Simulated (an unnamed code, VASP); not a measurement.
# Cross-check of Te2Mo between VASP and the unnamed code, part 2 of 2

Aim: how closely do two programs agree when they are given the same cell, functional and k mesh? The cell is taken from a series of runs on this material, whose earlier steps may have relaxed, scaled, displaced or heated it; both programs get it as it stands.

VASP 6.6.1 and the unnamed code.

So far: Set-up; VASP: zone-centre phonons, PBEsol.

### 3. The unnamed code: zone-centre phonons, PBEsol

Level of this step: the unnamed code beside VASP: Kohn-Sham DFT, plane waves, PBEsol (unnamed code).

The unnamed code runs on its PAW soft_1 files.

The same cell, functional, mesh and smearing now go to the unnamed code, which takes its cutoff from its data sets.

The input, input.yaml:

```yaml
crystal:
  lattice:
    - [3.4638988553, 0.0, 0.0]
    - [-1.7319494276, 2.9701231731, 0.0]
    - [0.0, 0.0, 30.424]
  atoms:
    - { symbol: Mo, position: [0.0, 0.0, 0.328687878] }
    - { symbol: Te, position: [0.3343649175, 0.668729835, 0.3897207887] }
    - { symbol: Te, position: [0.6656350825, 0.331270165, 0.2676549673] }
  periodic: [true, true, false]
kpoints:
  mp_grid: { grid: [15, 15, 1] }
hamiltonian:
  xc: pbesol
  pseudopotentials: { kind: paw, paw: { folder: soft_1 }, xc_functional: pbe }
scf:
  occupations: { method: methfessel_paxton, width: 0.2 }
output:
  eigenvalues: true
phonons:
  method: dfpt
```

Run with:

```
$ dft run input.yaml --threads 4 --pin off --max-ram 16384MiB --backend cpu --events-out ev --progress --plain --runs-dir out
```

Numbers of over 12 decimals in the logs are rounded to 6 here.

The log of the run:

```text
Warning: crystal.symmetry: narrowed to the stabiliser of the run's FFT grids — unitary ops 4 → 2. A phonons.method: dfpt run fills in the rows of the dynamical matrix that it does not solve by its symmetry operations, which is exact only for operations that map its FFT grids onto themselves: filled in by any other, the frequencies could depend on the order in which like atoms are typed, or, by more than the grids' own error, on where the crystal sits among the grids' points. Excluded: 2 operations. The run can therefore solve more perturbations, solve them on more k-points, or both, and cost more. [rest of the remark cut]
Engine: dft, aarch64-unknown-linux-gnu
Pseudopotentials: kind: paw
Pseudopotential: Mo, paw, valence charge 14, recommended cutoff 420 eV (normal), soft_1/Mo.paw
Pseudopotential: Te, paw, valence charge 16, recommended cutoff 420 eV (normal), soft_1/Te.paw
Functional definition: PBEsol
  exchange = pbesol_x
  correlation = pbesol_c
Crystal: 3 atoms, lattice volume = 313.008 Å³
Basis set: ecut = 420 eV, 6085 PW (Γ), exchange–correlation on 48×48×432 points (8 copies of the dense FFT grid, shifted against one another)
Bands: 28, of which v1, the nominal top of the filled ones, is band 23 counted from 1 (22 counted from 0)
Symmetry: 4 space group operations
k-points: 64 of 225 (irreducible under 2 space group operations, time reversal used)
Non-local potential: Mo, projectors of the file, l = 0: 3, l = 1: 2, l = 2: 2, l = 3: 1
Non-local potential: Te, projectors of the file, l = 0: 2, l = 1: 2, l = 2: 2, l = 3: 1
PAW form: soft (Blöchl's): semilocal exchange-correlation on the pseudo side does not see the compensation charge
PAW frozen core: Mo, regenerated for the run's functional, and the local potential with it (the file was generated under x = pbe(κ = 0.804, μ = 0.219515), c = pbe(β = 0.066725))
PAW frozen core: Te, regenerated for the run's functional, and the local potential with it (the file was generated under x = pbe(κ = 0.804, μ = 0.219515), c = pbe(β = 0.066725))
PAW one-centre angular grid: Mo, 590 points (default); XC on 64 Gauss nodes
PAW one-centre angular grid: Te, 590 points (default); XC on 64 Gauss nodes
Initial density: superposition of atomic densities (neutral atoms: chi_scale 0, normalization atom)
Initial wavefunctions: pseudopotential atomic-orbital guess
Functional: x = pbesol(κ = 0.804, μ = 0.123457), c = pbesol(β = 0.046)
SCF iter   1: F=—  HF=-18701.705173 eV  |F-HF|=—  |Δ(HF+E_count)|=         —  Δρ=2.38e-2  dr2=2.43e0  ethr=3.10e-3  ⟨swp⟩=15.8  Hψ=13943  notcnv=0
preconditioner: auto → LDOS  [metal: Δε(μ)=0.012 eV  Ē_g=7.718 eV  σ=0.200 eV  W_gap=0.05  n_scr=18 (ndim 8)  ℏωp=8.9 eV  f_vac=0.735  D(μ)=0.94/eV (n_scr^D=6)  β→1.0]
SCF iter   2: F=—  HF=-18701.532448 eV  |F-HF|=—  |Δ(HF+E_count)|=   1.73e-1  S|Δr|=    0.00e0  Δρ=2.19e-2  dr2=2.13e0  ethr=3.10e-3  ⟨swp⟩=4.2  Hψ=5045  notcnv=0  defer=4
SCF iter   3: F=—  HF=-18700.992764 eV  |F-HF|=—  |Δ(HF+E_count)|=   5.40e-1  S|Δr|=    0.00e0  Δρ=3.77e-3  dr2=8.14e-2  ethr=3.10e-3  ⟨swp⟩=3.7  Hψ=4660  notcnv=0  defer=4
SCF iter   4: F=—  HF=-18700.978500 eV  |F-HF|=—  |Δ(HF+E_count)|=   1.43e-2  S|Δr|=    0.00e0  Δρ=7.68e-4  dr2=4.94e-3  ethr=1.77e-4  ⟨swp⟩=2.6  Hψ=3179  notcnv=0  defer=3
SCF iter   5: F=—  HF=-18700.977367 eV  |F-HF|=—  |Δ(HF+E_count)|=   1.13e-3  S|Δr|=    0.00e0  Δρ=2.27e-4  dr2=2.88e-4  ethr=1.07e-5  ⟨swp⟩=4.1  Hψ=4456  notcnv=0  defer=3
SCF iter   6: F=—  HF=-18700.977390 eV  |F-HF|=—  |Δ(HF+E_count)|=   2.30e-5  S|Δr|=    0.00e0  Δρ=5.78e-5  dr2=6.21e-6  ethr=6.26e-7  ⟨swp⟩=3.6  Hψ=3976  notcnv=0  defer=3
SCF iter   7: F=—  HF=-18700.977403 eV  |F-HF|=—  |Δ(HF+E_count)|=   1.27e-5  S|Δr|=    0.00e0  Δρ=1.03e-5  dr2=2.71e-7  ethr=1.35e-8  ⟨swp⟩=3.6  Hψ=4191  notcnv=0  defer=3
SCF iter   8: F=—  HF=-18700.977492 eV  |F-HF|=—  |Δ(HF+E_count)|=   8.86e-5  S|Δr|=    0.00e0  Δρ=1.74e-6  dr2=7.75e-9  ethr=5.89e-10  ⟨swp⟩=4.0  Hψ=4231  notcnv=0  defer=3
SCF iter   9: F=—  HF=-18700.977492 eV  |F-HF|=—  |Δ(HF+E_count)|=   2.11e-8  S|Δr|=    0.00e0  Δρ=3.29e-7  dr2=1.18e-9  ethr=1.68e-11  ⟨swp⟩=3.6  Hψ=4264  notcnv=0  defer=3
SCF iter  10: F=—  HF=-18700.977492 eV  |F-HF|=—  |Δ(HF+E_count)|=   1.32e-9  S|Δr|=    0.00e0  Δρ=6.67e-8  dr2=2.11e-11  ethr=2.57e-12  ⟨swp⟩=3.4  Hψ=3491  notcnv=0  defer=3
SCF iter  11: F=-18700.977492 eV  HF=-18700.977492 eV  |F-HF|=1.82e-11  |Δ(HF+E_count)|=  4.58e-10  S|Δr|=    0.00e0  Δρ=2.17e-8  dr2=1.95e-12  ethr=1.00e-12  ⟨swp⟩=16.7  Hψ=14807  notcnv=0
SCF 1 converged in 11 iterations: F = -18700.977492 eV  dr2 = 1.95e-12
  greatest PAW one-centre occupation: 0.998 electrons in one spin orbital (limit 2), on the Mo atom at site 0 (counted from 0), in its partial waves of l = 0
DFPT response loops at Γ: preconditioner auto → none (partly filled bands, converged f_vac=0.741); β = 0.50; Broyden in place of MSR1
SCF converged after 11 iterations
Stability not checked: this state was not tested for a lower state beside it, because cold or Methfessel-Paxton smearing, or corrected tetrahedra, fill the levels in a way that the test cannot read (fill_not_monotonic; see scf.lower_state_search)
Free energy (F): -18700.977492 eV
Harris-Foulkes:  -18700.977492 eV  (|F-HF|=1.82e-11)
Internal energy: -18700.981222 eV  (E = F + TS)
E sigma→0 (E₀):  -18700.978424 eV
Entropy (-TS):   0.003731 eV (1.244 meV/atom)
Fermi energy:    -4.249753 eV
--- Per-component energies (eV) ---
  E_band       = -1363.379181
  E_kinetic    = 768.949424
  E_local      = -110458.586077  (includes V_loc(G=0)·N_el)
  E_nonlocal   = 289.062009
  E_hartree    = 54707.933820
  E_xc         = -418.401894
  E_vxc        = -423.233498  (∫ρ·V_xc dr)
  E_paw        = -12342.964657  (= ΣΔE_a)
  E_vpaw       = -955.438683  (= ΣTr[D̂ρ^β])
  E_aug_tail   = 0.000220  (compensation charges beyond the density's cutoff)
  E_ewald      = 48752.067011
  E_core_change = 0.958922  (= ΣΔE_core)
  E_smearing   = 0.003731  (= −TS)
  E_closure    = 0.000000  (closes the sum)
  Σ components = -18700.977492   (vs F -18700.977492, Δ=0.00e0)
--- Band table (eV; the first three rows and the last of 64) ---
  k-point 0: bands = [... 19 lower, -6.6531, -5.6997, -5.0443, -4.9694, -2.6700, -2.5699, -0.6682, -0.4992, ... 1 higher]
  k-point 1: bands = [... 19 lower, -6.4888, -5.7016, -5.1311, -5.0803, -2.8939, -2.6526, -0.9309 (-0.9309°), -0.6247, ... 1 higher]
  k-point 2: bands = [... 19 lower, -6.3833, -5.8343, -5.3603, -5.3157, -3.4358, -2.6684, -1.7908, -0.8766, ... 1 higher]
  k-point 63: bands = [... 19 lower, -7.8256, -7.5620, -6.7528, -4.4926, -4.1358, -3.1017, -2.8921, -1.1644, ... 1 higher]
  ° read free of the cell's end (the report's vacuum.weakly_bound_levels)
--- Phonons (Γ-DFPT): 9 representative perturbations + reference, on 64 of 225 k-points (Σ response iterations 37) ---
  ASR residual: 1.304e-4 → 0.000e0 eV/Å²; symmetrization residual: 4.482e-5 eV/Å²
  The last average, over the group as it would stand without the narrowing to the FFT grids, took up to 8.011e-6 eV/Å² of the zone centre's force constants
  ASR residual per site (eV/Å²): 1.30e-4 6.83e-5 6.76e-5
  Γ frequencies (cm⁻¹): 0.00 0.00 0.00 112.31 112.78 162.25 178.00 180.38 249.67
  non-analytic LO–TO correction: not included (Born effective charges unavailable; polar crystals: no LO–TO splitting at Γ)
```

Wall time 2.7 min (4 threads of Arm Neoverse V1, shared host); peak memory 2 GiB.

### 4. Side by side

Known differences besides the potentials themselves: the unnamed code cuts the interaction across the vacuum, VASP repeats the sheet with a dipole correction (LDIPOL); the data sets hold 46 valence electrons in the unnamed code (on its PAW soft_1 files) and 26 in VASP; the cutoff is 420 eV in the unnamed code and 500 eV in VASP; the unnamed code makes its cores anew for this functional, VASP keeps those of its PBE data sets. Total energies have different zeros and are not compared.

Both answers:

```csv
quantity,unnamed code,VASP,difference
frequency 1 of the sorted lists (cm⁻¹),0.0,-120.8,+120.8
```

That frequency is where the two lists differ most. Here are all the zone-centre modes by rising frequency (cm⁻¹; imaginary ones negative). Three are rigid translations and should lie at zero:

| program | modes |
| --- | --- |
| unnamed code | 0.0, 0.0, 0.0, 112.3, 112.8, 162.2, 178.0, 180.4, 249.7 |
| VASP | -120.8, -0.1, -0.1, 112.4, 112.8, 162.8, 178.2, 180.6, 360.3 |

Not compared: the zone-centre modes one by one (VASP has an acoustic mode far from zero). Where the cell holds vacuum, a pressure given here is an average over it and none of the material.

### 5. Summary of results

```json
{
 "difference in frequency 1 of the sorted lists (zone-centre phonons, PBEsol)": "121 cm⁻¹"
}
```

The difference in frequency 1 of the sorted lists is 121 cm⁻¹ (zone-centre phonons, PBEsol). The data sets hold unlike numbers of valence electrons (46 in the unnamed code and 26 in VASP), so part of the differences may come from the potentials. What causes the difference of the zone-centre phonons, PBEsol pair stays open here. How closely two codes agree says nothing of how well the functional describes the real material.

### Correction: the dipole correction in a response run

The run discussed here is shown in an earlier part, not in this one.

The input of VASP's phonon run of Te2Mo at PBEsol combines linear response (IBRION = 8) with the dipole correction (LDIPOL). VASP doesn't warn of that, but in this version the combination can spoil the modes that move atoms along the normal. The modes show it: a free slab can be moved in any direction at no cost, so three of them must be zero, yet only two lie within 10 cm⁻¹ of zero.

The rerun leaves the dipole correction out. Changes to INCAR:

```diff
-LDIPOL = .TRUE.
-IDIPOL = 3
-DIPOL = 0.5 0.5 0.329
-LVHAR = .TRUE.
-KPAR = 2
+KPAR = 16
```

KPAR shares the k points among the ranks. Before and after:

| run | LDIPOL |
| --- | --- |
| first run | on |
| rerun | off |
| finite displacements | on |

The modes in cm⁻¹, with imaginary ones negative and each column sorted, so that a row need not be the same vibration throughout:

| no. | first run | rerun | finite displacements | unnamed code, unchanged |
| --- | --- | --- | --- | --- |
| 1 | -120.8 | -0.1 | -0.1 | 0.0 |
| 2 | -0.1 | -0.1 | -0.1 | 0.0 |
| 3 | -0.1 | 0.0 | 0.0 | 0.0 |
| 4 | 112.4 | 112.4 | 112.3 | 112.3 |
| 5 | 112.8 | 112.8 | 112.8 | 112.8 |
| 6 | 162.8 | 162.7 | 162.7 | 162.2 |
| 7 | 178.2 | 178.2 | 178.2 | 178.0 |
| 8 | 180.6 | 180.5 | 180.5 | 180.4 |
| 9 | 360.3 | 251.9 | 250.6 | 249.7 |

Finite displacements (IBRION = 6) are an independent check, and do work with the dipole correction. Row by row, the rerun and that check differ by at most 1.3 cm⁻¹. The first run was on 2 MPI ranks of AMD EPYC 7R43 (Zen 3), shared host. The new runs used another build of VASP 6.6.1, on 16 MPI ranks of AMD EPYC (Zen 4) in a virtual machine, shared host.

Row by row, the first run and the rerun differ most at no. 1 (-120.8 against -0.1 cm⁻¹) and no. 9 (360.3 against 251.9 cm⁻¹). Row by row, the rerun and the unnamed code differ by at most 2.2 cm⁻¹. These values supersede the first ones. Other numbers and conclusions above still rest on the first settings, and may be off too.

[Lines on the potential files, build, host, timing and source positions are cut from VASP's logs without a mark.]

[Logs are printed without paths, hosts, clocks, repeated set-up lines and the standing remarks that a program may print on its own settings, such as how far it seeks lower states.]

[Hosts, paths, dates, database ids (printed as entryN), source tags and the programs' standing remarks are cut or masked in the printed files.]

[VASP runs that did not converge can be left out without a line of their own.]
